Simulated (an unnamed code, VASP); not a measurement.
# SnGe in two plane-wave programs, part 3 of 3

Wanted: the spread between two codes on one cell, functional and k mesh. The cell is taken from a series of runs on this material, whose earlier steps may have relaxed, scaled, displaced or heated it; both programs get it as it stands.

VASP 6.6.1 and the unnamed code.

So far: Set-up; the unnamed code: zone-centre phonons, PBEsol, pair 1; VASP: zone-centre phonons, PBEsol, pair 1; Comparison.

### 5. VASP: zone-centre phonons, PBEsol, pair 2

Level of this step: PBEsol; plane waves and PAW (Ge_d, Sn_d) (VASP).

Second derivatives magnify differences that forces hide, and they need a tight electronic threshold.

INCAR

```
SYSTEM = SnGe
PREC = Accurate
ENCUT = 500
EDIFF = 1E-08
NELM = 120
ISMEAR = 0
SIGMA = 0.01
LREAL = .FALSE.
ALGO = Normal
GGA = PS
NBANDS = 20
LORBIT = 11
LWAVE = .FALSE.
LCHARG = .FALSE.
ISIF = 2
LDIPOL = .TRUE.
IDIPOL = 3
DIPOL = 0.5 0.5 0.395
LVHAR = .TRUE.
IBRION = 8
LASPH = .TRUE.
GGA_COMPAT = .FALSE.
EFERMI = MIDGAP
NELMDL = -8
KPAR = 2
```

POSCAR

```
SnGe
1.0
    4.1705570697      0.0000000000      0.0000000000
   -2.0852785348      3.7235137838      0.0000000000
    0.0000000000      0.0000000000     25.3000000000
Ge Sn
1 1
Direct
    0.3349994416      0.6699988831      0.4106416266
    0.6650005584      0.3300011169      0.3798722074
```

KPOINTS

```
Automatic mesh
0
Gamma
9 9 1
0 0 0
```

Potentials, in the order of the species: Ge_d and Sn_d (PBE family, release 64).

Launch:

```sh
$ mpirun -np 2 vasp_std
```

Numbers of over 12 decimals in the logs are rounded to 6 here.

Log:

```text
[banner, memory and clock lines left out]
running    2 mpi-ranks, on    1 nodes
[...]
[... a notice as in an earlier step ...]

 LDA part: xc-table for (Slater+PW92), standard interpolation
 POSCAR, INCAR and KPOINTS ok, starting setup
[...]
entering main loop
       N       E                     dE             d eps       ncg     rms          rms(c)
DAV:   1     0.162576256734E+03    0.16258E+03   -0.13278E+04  1208   0.120E+03
DAV:   2     0.730703049000E+01   -0.15527E+03   -0.15250E+03  1252   0.261E+02
DAV:   3    -0.774772903094E+01   -0.15055E+02   -0.15025E+02  1388   0.107E+02
DAV:   4    -0.824445825503E+01   -0.49673E+00   -0.49643E+00  1200   0.238E+01
[...]
DAV:  26    -0.799746814847E+01   -0.58320E-07    0.14333E-10   916   0.168E-04    0.846E-06
DAV:  27    -0.799746817263E+01   -0.24163E-07    0.43472E-10   992   0.111E-04    0.392E-06
DAV:  28    -0.799746817826E+01   -0.56261E-08    0.66022E-10   848   0.645E-05
   1 F= -.79974682E+01 E0= -.79974682E+01  d E =-.203167E-22
[...]
RMM:  15    -0.219777770691E+00   -0.81644E-06   -0.14454E-07  2084   0.304E-04    0.579E-05
RMM:  16    -0.219777804633E+00   -0.33942E-07   -0.98020E-08  2179   0.163E-04    0.435E-05
RMM:  17    -0.219777795414E+00    0.92185E-08   -0.65940E-08  2008   0.990E-05    0.133E-05
 first order change of Fermi-energy  -0.13742E+01
 force on displaced ion       2 direction 2 :  -0.000  -9.890  -0.138
 Linear response progress:
  Degree of freedom:   6/  6
       N       E                     dE             d eps       ncg     rms          rms(c)
RMM:   1    -0.226556099929E+00   -0.22656E+00    0.96084E-01  1177   0.112E+01
RMM:   2    -0.233027969415E+00   -0.64719E-02   -0.40654E-02  1878   0.191E+00    0.244E-01
RMM:   3    -0.224884027869E+00    0.81439E-02   -0.13642E-02  1798   0.928E-01    0.588E-02
RMM:   4    -0.224740542244E+00    0.14349E-03   -0.22331E-03  1877   0.497E-01    0.452E-02
[...]
RMM:  23    -0.225616536498E+00   -0.28204E-07    0.93030E-11  2001   0.215E-05    0.514E-07
RMM:  24    -0.225616553058E+00   -0.16560E-07   -0.49474E-11  1977   0.172E-05    0.863E-07
RMM:  25    -0.225616552028E+00    0.10294E-08    0.16510E-10  1884   0.152E-05    0.191E-07
 first order change of Fermi-energy  -0.12753E+01
 force on displaced ion       2 direction 3 :  -0.000  -0.108  -6.327
 Linear response finished
```

OUTCAR, selected parts (step 5):

```text
  Total        1.2240439      0.4334454     -0.0254541      0.0000000     -0.0011644     -0.0000000
  in kB        4.9916030      1.7675733     -0.1038007      0.0000000     -0.0047486     -0.0000000
  external PRESSURE =       2.2184585 kB  Pullay stress =       0.0000000 kB

 POSITION                                       TOTAL-FORCE (eV/Angst)
 -----------------------------------------------------------------------------------
      0.00000      2.49475     10.38923        -0.000000     -0.001605     -0.000841
      2.08528      1.22876      9.61077         0.000000      0.001605      0.000841
 -----------------------------------------------------------------------------------
    total drift:                                0.000062      0.000025      0.000003

[... 2 further parts left out ...]
```

### 6. The unnamed code: zone-centre phonons, PBEsol, pair 2

The same cell, functional, mesh and smearing now go to the unnamed code, which takes its cutoff from its data sets.

The cell is taken from a series of runs on this material, whose earlier steps may have relaxed, scaled, displaced or heated it; both programs get it as it stands.

input.yaml

```yaml
crystal:
  lattice:
    - [4.1705570697, 0.0, 0.0]
    - [-2.0852785348, 3.7235137838, 0.0]
    - [0.0, 0.0, 25.3]
  atoms:
    - { symbol: Ge, position: [0.3349994416, 0.6699988831, 0.4106416266] }
    - { symbol: Sn, position: [0.6650005584, 0.3300011169, 0.3798722074] }
  periodic: [true, true, false]
kpoints:
  mp_grid: { grid: [9, 9, 1] }
hamiltonian:
  xc: pbesol
  pseudopotentials: { kind: paw, paw: { folder: soft_1 }, xc_functional: pbe }
scf:
  occupations: { method: gaussian, width: 0.01 }
output:
  eigenvalues: true
phonons:
  method: dfpt
```

Launch:

```sh
$ dft run input.yaml --threads 4 --pin off --max-ram 16384MiB --backend cpu --events-out ev --progress --plain --runs-dir out
```

Log:

```text
zone centre: on kpoints.mp_grid the ground state, and the responses unless they are solved on pairs of k-points, stand on 25 of the mesh's 81 k-points, reduced under 2 symmetry operations, with k and −k counted as one. Each operation leaves every solved displacement unchanged or reverses it
[...]
Crystal: 2 atoms, lattice volume = 392.887 Å³
[...]
k-point 2: bands = [... 10 lower, -14.4438, -8.6446, -6.3973, -5.1830, -2.4423, -2.0569, -0.2167, 0.3162]
  k-point 24: bands = [... 10 lower, -13.4490, -10.2787, -6.9857, -5.6566, -3.1049, -0.5368, -0.2331, 0.5670]
[...]
ASR residual: 6.651e-5 → 0.000e0 eV/Å²; symmetrization residual: 1.564e-5 eV/Å²
  ASR residual per site (eV/Å²): 1.54e-5 6.65e-5
  Γ frequencies (cm⁻¹): 0.00 0.00 0.00 146.51 245.00 245.98
[...]
[key lines of the parts left out:]
SCF converged after 13 iterations
Free energy (F): -10202.157127 eV
Fermi energy:    -4.358797 eV
```

Run time: 36 s. Hardware: 4 threads of Arm Neoverse V1, shared host; peak memory 1.2 GiB.

### 7. Comparison

Compared:

```csv
quantity,unnamed code,VASP,difference
frequency 1 of the sorted lists (cm⁻¹),0.0,-56.6,+56.6
```

That frequency is where the two lists differ most. Here are all the zone-centre modes by rising frequency (cm⁻¹; imaginary ones negative). Three are rigid translations and should lie at zero:

```csv
program,modes
unnamed code,"0.0, 0.0, 0.0, 146.5, 245.0, 246.0"
VASP,"-56.6, -0.3, -0.3, 143.5, 244.7, 245.8"
```

Not compared: the zone-centre modes one by one (VASP has an acoustic mode far from zero). Where the cell holds vacuum, a pressure given here is an average over it and none of the material.

### 8. Outcome

- difference in frequency 1 of the sorted lists (zone-centre phonons, PBEsol, pair 1): 57 cm⁻¹
- difference in frequency 1 of the sorted lists (zone-centre phonons, PBEsol, pair 2): 57 cm⁻¹

What this shows: The difference in frequency 1 of the sorted lists is 57 cm⁻¹ (zone-centre phonons, PBEsol, pair 1). What causes the difference of the zone-centre phonons, PBEsol, pair 1 pair stays open here. What causes the difference of the zone-centre phonons, PBEsol, pair 2 pair stays open here. Such differences can come from data sets, numerical settings and the points named under the comparisons, not from the functional's error against experiment.

### Going back: the dipole correction in a response run

Step 3, named below, is in an earlier part.

The input of VASP's phonon run in step 3 combines linear response (IBRION = 8) with the dipole correction (LDIPOL). VASP doesn't warn of that, but in this version the combination can spoil the modes that move atoms along the normal. The modes show it: a free slab can be moved in any direction at no cost, so three of them must be zero, yet only two lie within 10 cm⁻¹ of zero.

The rerun leaves the dipole correction out. Changes to INCAR:

```diff
-LDIPOL = .TRUE.
-IDIPOL = 3
-DIPOL = 0.5 0.5 0.395
-LVHAR = .TRUE.
-KPAR = 2
+KPAR = 4
```

KPAR shares the k points among the ranks. Before and after:

| run | LDIPOL |
| --- | --- |
| first run | on |
| rerun | off |
| finite displacements | on |

The modes in cm⁻¹, with imaginary ones negative and each column sorted, so that a row need not be the same vibration throughout:

| no. | first run | rerun | finite displacements |
| --- | --- | --- | --- |
| 1 | -57.0 | -0.3 | -0.1 |
| 2 | 0.0 | 0.0 | -0.1 |
| 3 | 0.0 | 0.0 | 0.0 |
| 4 | 145.0 | 147.9 | 147.9 |
| 5 | 248.0 | 248.1 | 248.0 |
| 6 | 248.0 | 248.1 | 248.0 |

Finite displacements (IBRION = 6) are an independent check, and do work with the dipole correction. Row by row, the rerun and that check differ by at most 0.2 cm⁻¹. The first run was on 2 MPI ranks of Intel Xeon Platinum 8488C (Sapphire Rapids), shared host. The new runs used another build of VASP 6.6.1, on 4 MPI ranks of AMD EPYC (Zen 3) in a virtual machine, shared host.

Other runs of this study shared this setting, and were rerun too (modes are numbered from the lowest):

| run | quantity | first | rerun |
| --- | --- | --- | --- |
| PBEsol phonon run, first cell vector 4.171 Å (step 5) | mode 1 (cm⁻¹) | -56.6 | -0.4 |
|  | mode 4 (cm⁻¹) | 143.5 | 146.4 |

Row by row, the first run and the rerun differ most at no. 1 (-57.0 against -0.3 cm⁻¹). These values supersede the first ones. Other numbers and conclusions above still rest on the first settings, and may be off too.

[Lines on the potential files, build, host, timing and source positions are cut from VASP's logs without a mark.]

[Logs are printed without paths, hosts, clocks, repeated set-up lines and the standing remarks that a program may print on its own settings, such as how far it seeks lower states.]

[Hosts, paths, dates, database ids (printed as entryN), source tags and the programs' standing remarks are cut or masked in the printed files.]

[VASP runs that did not converge can be left out without a line of their own.]
